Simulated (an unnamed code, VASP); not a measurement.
# GaP: VASP beside the unnamed code, part 2 of 2

Aim: how closely do two programs agree when they are given the same cell, functional and k mesh?

VASP 6.6.1 and the unnamed code.

So far: Starting point; VASP: G0W0 gap, PBE.

## 3. The unnamed code: G0W0 gap, PBE

Level of this step: the unnamed code beside VASP: G0W0 on Kohn-Sham DFT, plane waves, PBE, G0W0 (unnamed code).

The unnamed code runs on its default PAW (the set named soft_2) files.

The same cell, functional and mesh now go to the unnamed code, which takes its cutoff from its data sets.

Contents of input.yaml:

```yaml
crystal:
  lattice:
    - [0.0, 2.7786998443, 2.7786998443]
    - [2.7786998443, 0.0, 2.7786998443]
    - [2.7786998443, 2.7786998443, 0.0]
  atoms:
    - { symbol: Ga, position: [0.0, 0.0, 0.0] }
    - { symbol: P, position: [0.75, 0.75, 0.75] }
hamiltonian:
  xc: pbe
  pseudopotentials: { kind: paw }
kpoints:
  mp_grid: { grid: [6, 6, 6] }
scf:
  occupations: { method: fixed }
gw:
  n_empty_bands: 167
  ecut_chi: 150.0
  qp_bands: [v2, c2]
  qp_kpoints: band_edges
  screening: { model: contour_deformation }
```

Started as:

```sh
> dft run input.yaml --threads 4 --pin off --max-ram 9216MiB --backend cpu --events-out ev --progress --plain --runs-dir out
```

Numbers of over 12 decimals in the logs are rounded to 6 here.

What it wrote:

```text
Engine: dft, aarch64-unknown-linux-gnu
Pseudopotentials: kind: paw
Pseudopotential: Ga, paw, valence charge 13, recommended cutoff 420 eV (normal), Ga.paw
Pseudopotential: P, paw, valence charge 5, recommended cutoff 420 eV (normal), P.paw
Functional definition: PBE
  parameter kappa = 0.804
  parameter beta = 0.066725
  exchange = pbe_x(kappa = kappa, mu = beta*pi^2/3)
  correlation = pbe_c(beta = beta)
Crystal: 2 atoms, lattice volume = 42.910 Å³
Basis set: ecut = 420 eV, 869 PW (Γ)
Bands: 13, of which v1, the nominal top of the filled ones, is band 9 counted from 1 (8 counted from 0)
Symmetry: 24 space group operations
Space group: F-43m (ITA 216), of the structure as read, at distance tolerance 3.5e-5 Å
k-points: 16 of 216 (time reversal used)
Non-local potential: Ga, projectors of the file, l = 0: 2, l = 1: 2, l = 2: 3, l = 3: 1
Non-local potential: P, projectors of the file, l = 0: 2, l = 1: 2, l = 2: 2
PAW form: soft (Blöchl's): semilocal exchange-correlation on the pseudo side does not see the compensation charge
PAW one-centre angular grid: Ga, 590 points (default); XC on 64 Gauss nodes
PAW one-centre angular grid: P, 110 points (default); XC on 64 Gauss nodes
Initial density: superposition of atomic densities (neutral atoms: chi_scale 0, normalization atom), corrected by the library's trained network
Initial wavefunctions: pseudopotential atomic-orbital guess
Functional: x = pbe(κ = 0.804, μ = 0.219515), c = pbe(β = 0.066725)
SCF iter   1: F=—  HF=-4539.537040 eV  |F-HF|=—  |Δ(HF+E_count)|=         —  Δρ=1.38e-3  dr2=1.00e-3  ethr=1.77e-3  ⟨swp⟩=5.0  Hψ=1099  notcnv=0  defer=26
preconditioner: auto → none  [insulator: Δε(μ)=1.350 eV  Ē_g=15.265 eV  n_scr=14 (ndim 8)  ℏωp=24.1 eV  f_vac=0.021  ε∞_Penn≈3.5]
SCF iter   2: F=—  HF=-4539.536436 eV  |F-HF|=—  |Δ(HF+E_count)|=   6.04e-4  Δρ=9.72e-4  dr2=3.22e-4  ethr=5.58e-6  ⟨swp⟩=2.9  Hψ=545  notcnv=0  defer=30
SCF iter   3: F=—  HF=-4539.536321 eV  |F-HF|=—  |Δ(HF+E_count)|=   1.15e-4  Δρ=2.97e-4  dr2=4.17e-5  ethr=1.79e-6  ⟨swp⟩=2.0  Hψ=389  notcnv=0  defer=27
SCF iter   4: F=—  HF=-4539.536371 eV  |F-HF|=—  |Δ(HF+E_count)|=   5.02e-5  Δρ=1.09e-4  dr2=3.54e-6  ethr=2.32e-7  ⟨swp⟩=2.7  Hψ=363  notcnv=0  defer=26
SCF iter   5: F=—  HF=-4539.536374 eV  |F-HF|=—  |Δ(HF+E_count)|=   2.83e-6  Δρ=2.59e-5  dr2=3.79e-7  ethr=1.96e-8  ⟨swp⟩=2.0  Hψ=345  notcnv=0  defer=27
SCF iter   6: F=-4539.536374 eV  HF=-4539.536374 eV  |F-HF|=2.88e-8  |Δ(HF+E_count)|=   4.55e-7  Δρ=9.48e-6  dr2=2.40e-8  ethr=5.56e-10  ⟨swp⟩=6.8  Hψ=1002  notcnv=0
SCF 1 converged in 6 iterations: F = -4539.536374 eV  dr2 = 2.40e-8
  greatest PAW one-centre occupation: 0.994 electrons in one spin orbital (limit 2), on the Ga atom at site 0 (counted from 0), in its partial waves of l = 2
NSCF: frozen V_eff on 16 k-points
G₀W₀ screening: q 1/16
G₀W₀ screening: q 2/16 (q-point 6)
G₀W₀ screening: q 3/16 (q-point 7)
G₀W₀ screening: q 4/16 (q-point 8)
G₀W₀ screening: q 5/16 (q-point 11)
G₀W₀ screening: q 6/16 (q-point 14)
G₀W₀ screening: q 7/16 (q-point 15)
G₀W₀ screening: q 8/16 (q-point 9)
G₀W₀ screening: q 9/16 (q-point 12)
G₀W₀ screening: q 10/16 (q-point 16)
G₀W₀ screening: q 11/16 (q-point 2)
G₀W₀ screening: q 12/16 (q-point 3)
G₀W₀ screening: q 13/16 (q-point 5)
G₀W₀ screening: q 14/16 (q-point 10)
G₀W₀ screening: q 15/16 (q-point 4)
G₀W₀ screening: q 16/16 (q-point 13)
G₀W₀ self-energy: k 1/9
G₀W₀ self-energy: k 2/9
G₀W₀ self-energy: k 3/9
G₀W₀ self-energy: k 4/9
G₀W₀ self-energy: k 5/9
G₀W₀ self-energy: k 6/9
G₀W₀ self-energy: k 7/9
G₀W₀ self-energy: k 8/9
G₀W₀ self-energy: k 9/9
NSCF: frozen V_eff on 1 k-points
NSCF: frozen V_eff on 1 k-points
SCF converged after 6 iterations
Free energy (F): -4539.536374 eV
Harris-Foulkes:  -4539.536374 eV  (|F-HF|=2.88e-8)
Internal energy: -4539.536374 eV  (E = F + TS)
E sigma→0 (E₀):  -4539.536374 eV
Fermi energy:    6.378012 eV
--- Per-component energies (eV) ---
  E_band       = -68.713194
  E_kinetic    = 184.604518
  E_local      = -2239.355729  (includes V_loc(G=0)·N_el)
  E_nonlocal   = 458.859409
  E_hartree    = 1032.410603
  E_xc         = -129.878951
  E_vxc        = -117.839105  (∫ρ·V_xc dr)
  E_paw        = -2558.780621  (= ΣΔE_a)
  E_vpaw       = -419.797136  (= ΣTr[D̂ρ^β])
  E_aug_tail   = -0.000118  (compensation charges beyond the density's cutoff)
  E_ewald      = -1287.395485
  E_smearing   = -0.000000  (= −TS)
  E_closure    = -0.000000  (closes the sum)
  Σ components = -4539.536374   (vs F -4539.536374, Δ=0.00e0)
--- Band table (eV; the first three rows and the last of 16) ---
  k-point 0: bands = [... 5 lower, -5.6921, 6.3780, 6.3780, 6.3780, 7.7295, 10.2689, 10.2689, 10.2689]
  k-point 1: bands = [... 5 lower, -5.3627, 4.0276, 6.0388, 6.0388, 8.5255, 10.7806, 10.7806, 11.2058]
  k-point 2: bands = [... 5 lower, -4.4920, 1.3736, 5.5402, 5.5402, 8.0906, 11.1675, 11.1675, 13.6741]
  k-point 15: bands = [... 5 lower, -2.9328, 0.0181, 3.2525, 3.3700, 9.8708, 9.9348, 13.7285, 13.7470]
--- G₀W₀: contour deformation, 7 samples at zero and on the imaginary axis and 2 off it, 216 q-points, 167 empty bands' worth ---
  eigenvalues of the whole cell's RPA ε∞ on this k-mesh (on a slab, of 1 + 4πα/V) = 13.7362, 13.7362, 13.7362; static W/v taken at q = 0 is 0.072801
  bands read: the sum over 176 bands ends inside a degenerate multiplet in 3 slots, whose members it reads at an even weight; the widest, k=3: bands 176 to 177 (counted from 1) at 1/2 each
  gw.qp_kpoints: band_edges: 9 of 16 stored k-points solved, in 1 pass; an edge of the gap read off the rows below is read off those points alone
    valence top: of the k-points left out ik 7 came nearest to being solved in a further pass, in band 9 (counted from 1, as in the quasiparticle table): it holds the edge there only if its correction is more favourable than any solved in that band by at least 1.093 eV; those differ by 0.094 eV
    conduction bottom: of the k-points left out ik 10 came nearest to being solved in a further pass, in band 10 (counted from 1, as in the quasiparticle table): it holds the edge there only if its correction is more favourable than any solved in that band by at least 0.438 eV; those differ by 0.328 eV
    ik  band        ε_KS         Σx   Σc(E_QP)       V_xc       Z   E_QP_lin       E_QP  E_QP is
     0     8      6.3780   -16.7530     1.1474   -15.0503  0.7565     5.8180     5.8227  root
     0     9      6.3780   -16.7530     1.1474   -15.0503  0.7565     5.8180     5.8227  root
     0    10      7.7295   -10.9744    -3.9830   -15.1828  0.7719     7.9556     7.9549  root
     0    11     10.2689    -7.2615    -4.4057   -11.8000  0.7641    10.4020    10.4016  root
     1     8      6.0388   -16.4706     1.2375   -14.6648  0.7552     5.4653     5.4705  root
     1     9      6.0388   -16.4706     1.2375   -14.6648  0.7552     5.4653     5.4705  root
     1    10      8.5255    -9.6717    -4.0568   -13.9123  0.7692     8.7097     8.7092  root
     1    11     10.7806    -7.3748    -4.5739   -12.0897  0.7560    10.9221    10.9217  root
     2     8      5.5402   -16.2909     1.4408   -14.2563  0.7518     4.9402     4.9465  root
     2     9      5.5402   -16.2909     1.4408   -14.2563  0.7518     4.9402     4.9465  root
     2    10      8.0906    -9.1891    -3.9336   -13.2671  0.7745     8.2353     8.2351  root
     2    11     11.1675    -7.0134    -4.6793   -11.8178  0.7518    11.2929    11.2926  root
     3     8      5.3416   -16.2571     1.5293   -14.1238  0.7501     4.7309     4.7375  root
     3     9      5.3416   -16.2571     1.5293   -14.1238  0.7501     4.7309     4.7375  root
     3    10      7.8736    -9.2563    -3.8645   -13.2529  0.7757     8.0059     8.0056  root
     3    11     11.0979    -6.7979    -4.6231   -11.5291  0.7549    11.2063    11.2060  root
     4     8      5.4617   -16.0600     1.4182   -14.0505  0.7518     4.8641     4.8704  root
     4     9      5.4617   -16.0600     1.4182   -14.0505  0.7518     4.8641     4.8704  root
     4    10      9.1140    -8.4051    -4.1444   -12.7061  0.7670     9.2711     9.2707  root
     4    11      9.8949    -8.8324    -4.2773   -13.1961  0.7636     9.9814     9.9812  root
     6     8      3.9710   -15.6713     1.9085   -13.1512  0.7358     3.3498     3.3593  root
     6     9      4.8760   -15.9941     1.6909   -13.6821  0.7460     4.2472     4.2550  root
     6    10      9.0072    -8.6633    -4.0833   -12.8599  0.7691     9.1206     9.1203  root
     6    11     10.9763    -7.1568    -4.6501   -11.9006  0.7516    11.0702    11.0699  root
[...]
9     8      4.3206   -15.7850     1.9194   -13.2276  0.7392     3.6731     3.6826  root
     9     9      4.3206   -15.7850     1.9194   -13.2276  0.7392     3.6731     3.6826  root
     9    10      8.2081    -7.3571    -3.8091   -11.1752  0.7805     8.2171     8.2171  root
     9    11      9.2888    -7.2213    -4.1630   -11.4107  0.7727     9.3151     9.3151  root
    12     8      3.8898   -15.7118     2.1115   -12.9509  0.7332     3.2295     3.2405  root
    12     9      3.8898   -15.7118     2.1115   -12.9509  0.7332     3.2295     3.2405  root
    12    10      8.1459    -6.5893    -3.7675   -10.2589  0.7859     8.0481     8.0479  root
    12    11      8.2425    -7.8281    -3.8725   -11.7559  0.7767     8.2979     8.2978  root
```

Wall time 74 s (4 threads of Arm Neoverse V1, shared host); peak memory 0.61 GiB.

In the SCF lines HF is the Harris–Foulkes energy and dr2 the Hartree energy of the density residual, in eV; the loop may stop once dr2 is under the threshold and the program's other checks hold. Hψ counts applications of the Hamiltonian.

## 4. Side by side

Known differences besides the potentials themselves: the two programs' PAW sets differ in cores and partial waves; the cutoff is 420 eV in the unnamed code and 430 eV in VASP; VASP leaves aspherical gradient terms in its spheres out (LASPH is not set), the unnamed code keeps them; the unnamed code integrates over frequency by contour deformation, VASP on a grid of NOMEGA points. Total energies have different zeros and are not compared.

Both answers:

```tsv
quantity	unnamed code	VASP	difference
G0W0 gap on the mesh (eV)	2.14	2.20	-0.06
PBE gap under it (eV)	1.35	1.34	+0.01
```

## 5. What came out

```
difference in G0W0 gap on the mesh (G0W0 gap, PBE) : -0.064 eV
```

What this shows: The difference in G0W0 gap on the mesh is -0.064 eV (G0W0 gap, PBE), within the 0.15 eV picked in this series as the mark of a large difference. Such differences can come from data sets, numerical settings and the points named under the comparisons, not from the functional's error against experiment.

[Lines on the potential files, build, host, timing and source positions are cut from VASP's logs without a mark.]

[Logs are printed without paths, hosts, clocks, repeated set-up lines and the standing remarks that a program may print on its own settings, such as how far it seeks lower states.]

[Hosts, paths, dates, database ids (printed as entryN), source tags and the programs' standing remarks are cut or masked in the printed files.]
